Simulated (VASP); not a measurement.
# PdRuS3 (Pm-3m) in VASP: notebook

Runs on PdRuS3. Level: PBE. Tasks: relaxation of cell and atoms, single point.

Program: VASP 6.6.1. These are calculated values, not measurements. Logs are shortened: lines on timing, memory, paths and dates and some standing lists are left out, and cuts for length are marked.

## Step 1: The cell of the first run

The structure is cubic, space group Pm-3m (No. 221). Conventional cell: a = 4.408 Å, b = 4.408 Å, c = 4.408 Å, α = 90.00°, β = 90.00°, γ = 90.00°. Within 2.9 Å of Ru (site symmetry m-3m) lie 6 S at 2.20 Å. Pd (site symmetry m-3m) has 12 S at 3.12 Å and 8 Ru at 3.82 Å within 4.1 Å. S (site symmetry 4/mmm) has 2 Ru at 2.20 Å within 2.9 Å.

## Step 2: Relaxation of cell and atoms, PBE

INCAR reads:

```
PREC = Accurate
ENCUT = 500
EDIFF = 1E-7
ISMEAR = 0
SIGMA = 0.1
LREAL = False
LASPH = True
NELM = 120
ALGO = Normal
ISIF = 3
LWAVE = False
LCHARG = False
GGA = PE
IBRION = 2
NSW = 90
EDIFFG = -0.04
GGA_COMPAT = False
NELMIN = 4
```

KPOINTS reads:

```
Automatic mesh
0
Gamma
  4 4 4
```

POSCAR reads:

```
PdRuS3
1.0
    4.4078868919      0.0000000000      0.0000000000
    0.0000000000      4.4078868919      0.0000000000
    0.0000000000      0.0000000000      4.4078868919
Ru Pd S
1 1 3
Direct
    0.5000000000      0.5000000000      0.5000000000
    0.0000000000      0.0000000000      0.0000000000
    0.0000000000      0.5000000000      0.5000000000
    0.5000000000      0.0000000000      0.5000000000
    0.5000000000      0.5000000000      0.0000000000
```

Potentials or basis: VASP PAW PBE potentials, release 64 (Ru_pv, Pd, S).

Run with:

```sh
> cat potpaw_PBE.64/Ru_pv/POTCAR potpaw_PBE.64/Pd/POTCAR potpaw_PBE.64/S/POTCAR > POTCAR
> mpirun -np 1 vasp_std > vasp.out
```

OUTCAR:

```text
PREC = Accurate
   ENCUT = 500
   EDIFF = 1E-7
   ISMEAR = 0
   LREAL = False
   LASPH = True
   NELM = 120
   ISIF = 3
   GGA = PE
   IBRION = 2
   NSW = 90
   EDIFFG = -0.04
   NELMIN = 4

 ion  position               nearest neighbor table
   1  0.500  0.500  0.500-   3 2.20   4 2.20   5 2.20   5 2.20   4 2.20   3 2.20
   2  0.000  0.000  0.000-   3 3.12   4 3.12   5 3.12   3 3.12   4 3.12   3 3.12   5 3.12   3 3.12
                             4 3.12   5 3.12   4 3.12   5 3.12
   3  0.000  0.500  0.500-   1 2.20   1 2.20   2 3.12   2 3.12   2 3.12   2 3.12
   4  0.500  0.000  0.500-   1 2.20   1 2.20   2 3.12   2 3.12   2 3.12   2 3.12
   5  0.500  0.500  0.000-   1 2.20   1 2.20   2 3.12   2 3.12   2 3.12   2 3.12

  LATTYP: Found a simple cubic cell.
 ALAT       =     4.4078868919

  Lattice vectors:

 A1 = (   4.4078868919,   0.0000000000,   0.0000000000)
 A2 = (   0.0000000000,   4.4078868919,   0.0000000000)
 A3 = (   0.0000000000,   0.0000000000,   4.4078868919)

Analysis of symmetry for initial positions (statically):
=====================================================================
 Subroutine PRICEL returns:
 Original cell was already a primitive cell.

 Routine SETGRP: Setting up the symmetry group for a
 simple cubic supercell.

 Subroutine GETGRP returns: Found 48 space group operations
 (whereof 48 operations were pure point group operations)
 out of a pool of 48 trial point group operations.

The static configuration has the point symmetry O_h .

Analysis of symmetry for dynamics (positions and initial velocities):
=====================================================================
 Subroutine PRICEL returns:
 Original cell was already a primitive cell.

 Routine SETGRP: Setting up the symmetry group for a
 simple cubic supercell.

 Subroutine GETGRP returns: Found 48 space group operations
 (whereof 48 operations were pure point group operations)
 out of a pool of 48 trial point group operations.

The dynamic configuration has the point symmetry O_h .

 Subroutine INISYM returns: Found 48 space group operations
 (whereof 48 operations are pure point group operations),
 and found     1 'primitive' translations

----------------------------------------------------------------------------------------

                                     Primitive cell

  volume of cell :      85.6429

  direct lattice vectors                    reciprocal lattice vectors
[... 67 lines left out ...]
   NGXF,Y,Z  is equivalent  to a cutoff of  24.14, 24.14, 24.14 a.u.
 SYSTEM =  unknown system
   PREC   = accura    normal or accurate (medium, high low for compatibility)
   ISTART =      0    job   : 0-new  1-cont  2-samecut
   ICHARG =      2    charge: 1-file 2-atom 10-const
   ISPIN  =      1    spin polarized calculation?
   LNONCOLLINEAR =      F non collinear calculations
   LSORBIT =      F    spin-orbit coupling
   LASPH  =      T    aspherical Exc in radial PAW
   ENCUT  =  500.0 eV  36.75 Ry    6.06 a.u.   8.04  8.04  8.04*2*pi/ulx,y,z
   NELM   =    120;   NELMIN=  4; NELMDL= -5     # of ELM steps
   EDIFF  = 0.1E-06   stopping-criterion for ELM
   LREAL  =      F    real-space projection
   EDIFFG = -.4E-01   stopping-criterion for IOM
   NSW    =     90    number of steps for IOM
   IBRION =      2    ionic relax: 0-MD 1-quasi-New 2-CG
   NFREE  =      1    steps in history (QN), initial steepest desc. (CG)
   ISIF   =      3    stress and relaxation
   ISYM   =      2    0-nonsym 1-usesym 2-fastsym
   POTIM  = 0.5000    time-step for ionic-motion
   TEBEG  =    0.0;   TEEND  =   0.0 temperature during run
   PSTRESS=    0.0 pullay stress
   NELECT =      42.0000    total number of electrons
   NUPDOWN=      -1.0000    fix difference up-down
   EMIN   =  10.00;   EMAX   =-10.00  energy-range for DOS
   EFERMI =   0.00;   METHOD = LEGACY
   ISMEAR =     0;   SIGMA  =   0.10  broadening in eV -4-tet -1-fermi 0-gaus
   EFERMI_NEDOS =   21; number of points for ismear=-14 and -15
   IALGO  =     38    algorithm
   IMIX   =      4    mixing-type and parameters
     AMIX     =   0.40;   BMIX     =  1.00
     AMIX_MAG =   1.60;   BMIX_MAG =  1.00
  volume/ion in A,a.u.               =      17.13       115.59
  Fermi-wavevector in a.u.,A,eV,Ry     =   1.291004  2.439643 22.676702  1.666691
  Thomas-Fermi vector in A             =   2.422800
   LORBIT       =      0    0 simple, 1 ext, 2 COOP (PROOUT), +10 PAW based schemes
   GGA     = PE    functional components
   LHFCALC =     F    Hartree Fock is set to
   AEXX    =    0.0000 exact exchange contribution
   IVDW    =     0    specifies the selected vdW correction
   LEPSILON=     F    determine dielectric tensor
   LRPA    =     F    only Hartree local field effects (RPA)
 conjugate gradient relaxation of ions
 non-spin polarized calculation
 Gauss-broadening in eV      SIGMA  =   0.10
  energy-cutoff  :      500.00
  volume of cell :       85.64
 maximum number of plane-waves:      2192
   NGX = 17   NGY = 17   NGZ = 17

--------------------------------------- Ionic step        1  -------------------------------------------

 number of electron      42.0000000 magnetization

 Free energy of the ion-electron system (eV)
  ---------------------------------------------------
  ext. energy  EPLUGINS =         0.00000000
  ---------------------------------------------------
  free energy    TOTEN  =       -23.12409935 eV

  energy without entropy =      -23.09462956  energy(sigma->0) =      -23.10936446

------------------------ aborting loop because EDIFF is reached ----------------------------------------

  FORCE on cell =-STRESS in cart. coord.  units (eV):
  Direction    XX          YY          ZZ          XY          YZ          ZX
  --------------------------------------------------------------------------------------
  -------------------------------------------------------------------------------------
  Total        7.8511456      7.8511456      7.8511456     -0.0000000      0.0000000     -0.0000000
  in kB      146.8764902    146.8764902    146.8764902     -0.0000000      0.0000000     -0.0000000
  external PRESSURE =     146.8764902 kB  Pullay stress =       0.0000000 kB
[... 65 lines left out ...]
--------------------------------------- Ionic step        3  -------------------------------------------

 number of electron      41.9999995 magnetization

 Free energy of the ion-electron system (eV)
  ---------------------------------------------------
  ext. energy  EPLUGINS =         0.00000000
  ---------------------------------------------------
  free energy    TOTEN  =       -23.55659323 eV

  energy without entropy =      -23.51974532  energy(sigma->0) =      -23.53816928

 E-fermi :   5.7645     XC(G=0): -10.5658

 val. band max:        5.7460761835   @ k =   0.5000   0.0000   0.0000
 cond. band min:       5.7797993737   @ k =   0.2500   0.2500   0.0000
 fundamental gap:      0.0337231902
 Fermi energy:         5.7644642994

 k-point     1 :       0.0000    0.0000    0.0000
  band No.  band energies     occupation
      1     -37.6647      2.00000
      2     -37.6647      2.00000
      3     -37.6647      2.00000
      4      -8.5162      2.00000
      5      -6.7945      2.00000
      6      -6.7945      2.00000
[... 301 lines left out ...]
  FREE ENERGIE OF THE ION-ELECTRON SYSTEM (eV)
  ---------------------------------------------------
  free  energy   TOTEN  =       -23.5565932297 eV

  energy  without entropy=      -23.5197453227  energy(sigma->0) =      -23.53816928

 reached required accuracy - stopping structural energy minimisation
```

Wall time 64 s (1 thread of Intel Xeon 8481C, shared host); peak memory 0.19 GiB.

Results:

```
Free energy                           : -23.5566 eV
Relaxed volume                        : 19.26 Å³/atom
Relaxed cell                          : a = 4.584 Å, b = 4.584 Å, c = 4.584 Å, α = 90.00°, β = 90.00°, γ = 90.00°
Space group after relaxing (to 0.1 Å) : Pm-3m (No. 221)
Energy gained by relaxing             : 86.5 meV/atom
Ionic steps                           : 3
Pressure after relaxing               : -0.1 GPa
```

Step by step:
| step | energy change (eV) | largest force (eV/Å) | pressure (GPa) | volume (Å³) |
| --- | --- | --- | --- | --- |
| 1 | 0.0000 | 0.0000 | 14.69 | 85.64 |
| 2 | -0.1621 | 0.0000 | -7.45 | 106.62 |
| 3 | -0.4325 | 0.0000 | -0.12 | 96.32 |

Final structure:
```xyz
5
Lattice="4.5840 0.0000 0.0000 0.0000 4.5840 0.0000 0.0000 0.0000 4.5840" Properties=species:S:1:pos:R:3 pbc="T T T"
Ru    2.2920    2.2920    2.2920
Pd    0.0000    0.0000    0.0000
S     0.0000    2.2920    2.2920
S     2.2920    0.0000    2.2920
S     2.2920    2.2920    0.0000
```

Levels at points of the mesh, in eV from the Fermi level:
| k point | band 19 | band 20 | band 21 | band 22 | band 23 | band 24 |
| --- | --- | --- | --- | --- | --- | --- |
| (0.00, 0.00, 0.00) | -1.15 | -1.15 | -0.68 | -0.68 | -0.68 | -0.61 |
| (0.50, 0.00, 0.00) | -0.83 | -0.16 | -0.02 | -0.02 | 0.36 | 0.36 |
| (0.50, 0.50, 0.00) | -1.11 | -0.08 | 0.39 | 0.48 | 0.87 | 0.87 |
| (0.50, 0.50, 0.50) | 0.05 | 0.05 | 0.19 | 0.19 | 0.19 | 0.81 |

Caveat: the highest band isn't always empty, so the run may have too few bands.

## Step 3: Single point, PBE, collinear spin, ferromagnetic start

INCAR reads:

```
SYSTEM = PdRuS3
ALGO     = Normal         ! electronic algorithm
EDIFF    = 1E-6           ! SCF threshold, eV
ENCUT    = 500            ! plane-wave cutoff, eV
GGA      = PE             ! functional
GGA_COMPAT= .FALSE.      
ISIF     = 2              ! what is computed and relaxed
ISMEAR   = 0              ! smearing method
ISPIN    = 2              ! spin polarisation
LASPH    = .TRUE.         ! aspherical terms in the spheres
LCHARG   = .TRUE.         ! write CHGCAR
LELF     = .TRUE.         ! ELF
LMAXMIX  = 4              ! l up to which the mixer works
LORBIT   = 11             ! projections on sites
LREAL    = .FALSE.        ! projectors in reciprocal space
LVHAR    = .TRUE.       
LWAVE    = .FALSE.        ! write WAVECAR
MAGMOM   = 1 0 0 0 0      ! initial moments
NBANDS   = 33             ! bands
NELM     = 200            ! most SCF steps
PREC     = Accurate       ! precision mode
SIGMA    = 0.1            ! smearing width, eV
```

KPOINTS reads:

```
k-points
0
G
  4 4 4
  0 0 0
```

POSCAR is that of step 2.

Potentials or basis: VASP PAW PBE potentials, release 64 (Ru_pv, Pd, S).

Run with:

```sh
> cat potpaw_PBE.64/Ru_pv/POTCAR potpaw_PBE.64/Pd/POTCAR potpaw_PBE.64/S/POTCAR > POTCAR
> mpirun -np 1 vasp_std > vasp.out
```

OUTCAR:

```text
SYSTEM = PdRuS3
   EDIFF = 1E-6
   ENCUT = 500
   GGA = PE
   ISIF = 2
   ISMEAR = 0
   ISPIN = 2
   LASPH = .TRUE.
   LORBIT = 11
   LREAL = .FALSE.
   NELM = 200
   PREC = Accurate

 ion  position               nearest neighbor table
   1  0.500  0.500  0.500-   3 2.20   4 2.20   5 2.20   5 2.20   4 2.20   3 2.20
   2  0.000  0.000  0.000-   3 3.12   4 3.12   5 3.12   3 3.12   4 3.12   3 3.12   5 3.12   3 3.12
                             4 3.12   5 3.12   4 3.12   5 3.12
   3  0.000  0.500  0.500-   1 2.20   1 2.20   2 3.12   2 3.12   2 3.12   2 3.12
   4  0.500  0.000  0.500-   1 2.20   1 2.20   2 3.12   2 3.12   2 3.12   2 3.12
   5  0.500  0.500  0.000-   1 2.20   1 2.20   2 3.12   2 3.12   2 3.12   2 3.12

  LATTYP: Found a simple cubic cell.
 ALAT       =     4.4078868919

  Lattice vectors:

 A1 = (   4.4078868919,   0.0000000000,   0.0000000000)
 A2 = (   0.0000000000,   4.4078868919,   0.0000000000)
 A3 = (   0.0000000000,   0.0000000000,   4.4078868919)

Analysis of symmetry for initial positions (statically):
=====================================================================
 Subroutine PRICEL returns:
 Original cell was already a primitive cell.

 Routine SETGRP: Setting up the symmetry group for a
 simple cubic supercell.

 Subroutine GETGRP returns: Found 48 space group operations
 (whereof 48 operations were pure point group operations)
 out of a pool of 48 trial point group operations.

The static configuration has the point symmetry O_h .

Analysis of symmetry for dynamics (positions and initial velocities):
=====================================================================
 Subroutine PRICEL returns:
 Original cell was already a primitive cell.

 Routine SETGRP: Setting up the symmetry group for a
 simple cubic supercell.

 Subroutine GETGRP returns: Found 48 space group operations
 (whereof 48 operations were pure point group operations)
 out of a pool of 48 trial point group operations.

The dynamic configuration has the point symmetry O_h .

Analysis of structural, dynamic, and magnetic symmetry:
=====================================================================
 Subroutine PRICEL returns:
 Original cell was already a primitive cell.

 Routine SETGRP: Setting up the symmetry group for a
 simple cubic supercell.

 Subroutine GETGRP returns: Found 48 space group operations
 (whereof 48 operations were pure point group operations)
 out of a pool of 48 trial point group operations.

The overall configuration has the point symmetry O_h .

 Subroutine INISYM returns: Found 48 space group operations
 (whereof 48 operations are pure point group operations),
 and found     1 'primitive' translations

----------------------------------------------------------------------------------------

                                     Primitive cell

  volume of cell :      85.6429

  direct lattice vectors                    reciprocal lattice vectors
     4.407886892  0.000000000  0.000000000     0.226866075  0.000000000  0.000000000
     0.000000000  4.407886892  0.000000000     0.000000000  0.226866075  0.000000000
     0.000000000  0.000000000  4.407886892     0.000000000  0.000000000  0.226866075

  length of vectors
     4.407886892  4.407886892  4.407886892     0.226866075  0.226866075  0.226866075

[... 74 lines left out ...]
   NSW    =      0    number of steps for IOM
   IBRION =     -1    ionic relax: 0-MD 1-quasi-New 2-CG
   NFREE  =      0    steps in history (QN), initial steepest desc. (CG)
   ISIF   =      2    stress and relaxation
   ISYM   =      2    0-nonsym 1-usesym 2-fastsym
   POTIM  = 0.5000    time-step for ionic-motion
   TEBEG  =    0.0;   TEEND  =   0.0 temperature during run
   PSTRESS=    0.0 pullay stress
   NELECT =      42.0000    total number of electrons
   NUPDOWN=      -1.0000    fix difference up-down
   EMIN   =  10.00;   EMAX   =-10.00  energy-range for DOS
   EFERMI =   0.00;   METHOD = LEGACY
   ISMEAR =     0;   SIGMA  =   0.10  broadening in eV -4-tet -1-fermi 0-gaus
   EFERMI_NEDOS =   21; number of points for ismear=-14 and -15
   IALGO  =     38    algorithm
   IMIX   =      4    mixing-type and parameters
     AMIX     =   0.40;   BMIX     =  1.00
     AMIX_MAG =   1.60;   BMIX_MAG =  1.00
  volume/ion in A,a.u.               =      17.13       115.59
  Fermi-wavevector in a.u.,A,eV,Ry     =   1.291004  2.439643 22.676702  1.666691
  Thomas-Fermi vector in A             =   2.422800
   LORBIT       =     11    0 simple, 1 ext, 2 COOP (PROOUT), +10 PAW based schemes
   GGA     = PE    functional components
   LHFCALC =     F    Hartree Fock is set to
   AEXX    =    0.0000 exact exchange contribution
   IVDW    =     0    specifies the selected vdW correction
   LEPSILON=     F    determine dielectric tensor
   LRPA    =     F    only Hartree local field effects (RPA)
 spin polarized calculation
 Gauss-broadening in eV      SIGMA  =   0.10
  energy-cutoff  :      500.00
  volume of cell :       85.64
 maximum number of plane-waves:      2192
   NGX = 17   NGY = 17   NGZ = 17

 number of electron      42.0000000 magnetization       0.0010282

 number of electron      42.0000000 magnetization      -0.0001801

 Free energy of the ion-electron system (eV)
  ---------------------------------------------------
  ext. energy  EPLUGINS =         0.00000000
  ---------------------------------------------------
  free energy    TOTEN  =       -23.12409974 eV

  energy without entropy =      -23.09462748  energy(sigma->0) =      -23.10936361

 E-fermi :   7.3005     XC(G=0): -11.1685

 val. band max:        7.2402695518   @ k =   0.2500   0.2500   0.0000
 cond. band min:       7.3114913226   @ k =   0.2500   0.2500   0.0000
 fundamental gap:      0.0712217707
 Fermi energy:         7.3004736406

 spin component 1

 k-point     1 :       0.0000    0.0000    0.0000
  band No.  band energies     occupation
      1     -36.3456      1.00000
      2     -36.3456      1.00000
      3     -36.3456      1.00000
      4      -7.7962      1.00000
      5      -5.7803      1.00000
      6      -5.7803      1.00000
[... 349 lines left out ...]
     32      16.6362      0.00000
     33      17.7671      0.00000
 Fermi energy:         7.3004736406

 spin component 2

 k-point     1 :       0.0000    0.0000    0.0000
  band No.  band energies     occupation
      1     -36.3457      1.00000
      2     -36.3457      1.00000
      3     -36.3457      1.00000
      4      -7.7962      1.00000
      5      -5.7803      1.00000
      6      -5.7803      1.00000
[... 349 lines left out ...]
     32      16.6362      0.00000
     33      17.7672      0.00000

------------------------ aborting loop because EDIFF is reached ----------------------------------------

  FORCE on cell =-STRESS in cart. coord.  units (eV):
  Direction    XX          YY          ZZ          XY          YZ          ZX
  --------------------------------------------------------------------------------------
  -------------------------------------------------------------------------------------
  Total        7.8488666      7.8488666      7.8488666     -0.0000000      0.0000000     -0.0000000
  in kB      146.8338571    146.8338571    146.8338571     -0.0000000      0.0000000     -0.0000000
  external PRESSURE =     146.8338571 kB  Pullay stress =       0.0000000 kB

 VOLUME and BASIS-vectors are now :
 -----------------------------------------------------------------------------
  energy-cutoff  :      500.00
  volume of cell :       85.64
      direct lattice vectors                 reciprocal lattice vectors
     4.407886892  0.000000000  0.000000000     0.226866075  0.000000000  0.000000000
     0.000000000  4.407886892  0.000000000     0.000000000  0.226866075  0.000000000
     0.000000000  0.000000000  4.407886892     0.000000000  0.000000000  0.226866075

 POSITION                                       TOTAL-FORCE (eV/Angst)
 -----------------------------------------------------------------------------------
      2.20394      2.20394      2.20394         0.000000      0.000000      0.000000
      0.00000      0.00000      0.00000         0.000000      0.000000      0.000000
      0.00000      2.20394      2.20394         0.000000      0.000000      0.000000
      2.20394      0.00000      2.20394         0.000000      0.000000      0.000000
      2.20394      2.20394      0.00000         0.000000      0.000000      0.000000
 -----------------------------------------------------------------------------------
    total drift:                                0.000000     -0.000000     -0.000000

  FREE ENERGIE OF THE ION-ELECTRON SYSTEM (eV)
  ---------------------------------------------------
  free  energy   TOTEN  =       -23.1240997372 eV

  energy  without entropy=      -23.0946274824  energy(sigma->0) =      -23.10936361

 total charge

# of ion       s       p       d       tot
------------------------------------------
    1        0.376   6.411   6.219  13.006
    2        0.214   0.129   8.584   8.926
    3        1.374   2.306   0.000   3.680
    4        1.374   2.306   0.000   3.680
    5        1.374   2.306   0.000   3.680
--------------------------------------------------
tot          4.710  13.459  14.803  32.973

 magnetization (x)

# of ion       s       p       d       tot
------------------------------------------
    1       -0.000  -0.000  -0.000  -0.000
    2        0.000  -0.000  -0.000  -0.000
    3       -0.000  -0.000   0.000  -0.000
    4       -0.000  -0.000   0.000  -0.000
    5       -0.000  -0.000   0.000  -0.000
--------------------------------------------------
tot         -0.000  -0.000  -0.000  -0.000
```

Run time: 52 s. Hardware: 1 thread of Intel Xeon 8481C, shared host; peak memory 0.22 GiB.

What came out:

```yaml
Free_energy: -23.1241 eV
Pressure: 14.7 GPa
Band_gap_on_the_k_mesh: zero (filled and empty bands overlap)
Net_moment: 0.00 μB per cell
Valence_electrons_inside_the_program's_atomic_spheres: Ru 13.01; Pd 8.93; S 3.68
```

Caveat: the cell stands under pressure.

The gap in the log of VASP goes by the Fermi energy; the results here count the filled bands.

A closer look at the VASP input:

There is a warning in the output of one of the VASP runs behind these results (PdRuS3, PBE, 4×4×4 mesh):

```
Your highest band is occupied at some k-points! Unless you are
performing a calculation for an insulator or semiconductor, without
unoccupied bands, you have included TOO FEW BANDS!! Please increase
the parameter NBANDS in file INCAR to ensure that the highest band
is unoccupied at all k-points. It is always recommended to include
a few unoccupied bands to accelerate the convergence of
molecular-dynamics runs (even for insulators or semiconductors),
since the presence of unoccupied bands improves wavefunction
prediction and helps to suppress 'band-crossings'.
```

With 25 bands the highest one wasn't always empty. A run without an empty band can't tell whether further states should be occupied, and if they should, its results are off.

So the calculation was run again with this line in the INCAR, and nothing else changed:

```
NBANDS = 35
```

The warning no longer appears.

|  | first run | second run |
| --- | --- | --- |
| energy per atom, σ → 0 (eV) | -4.7076 | -4.7076 |
| relaxed volume per atom (Å³) | 19.26 | 19.26 |
| relaxed length of the first cell vector (Å) | 4.584 | 4.584 |

Here the values hardly move, which could only be known by checking.

Both runs used VASP 6.6.1, the later one in a build with local bug fixes. The second took 107 s on one core of an Intel Xeon Platinum 8259CL, on a shared host.
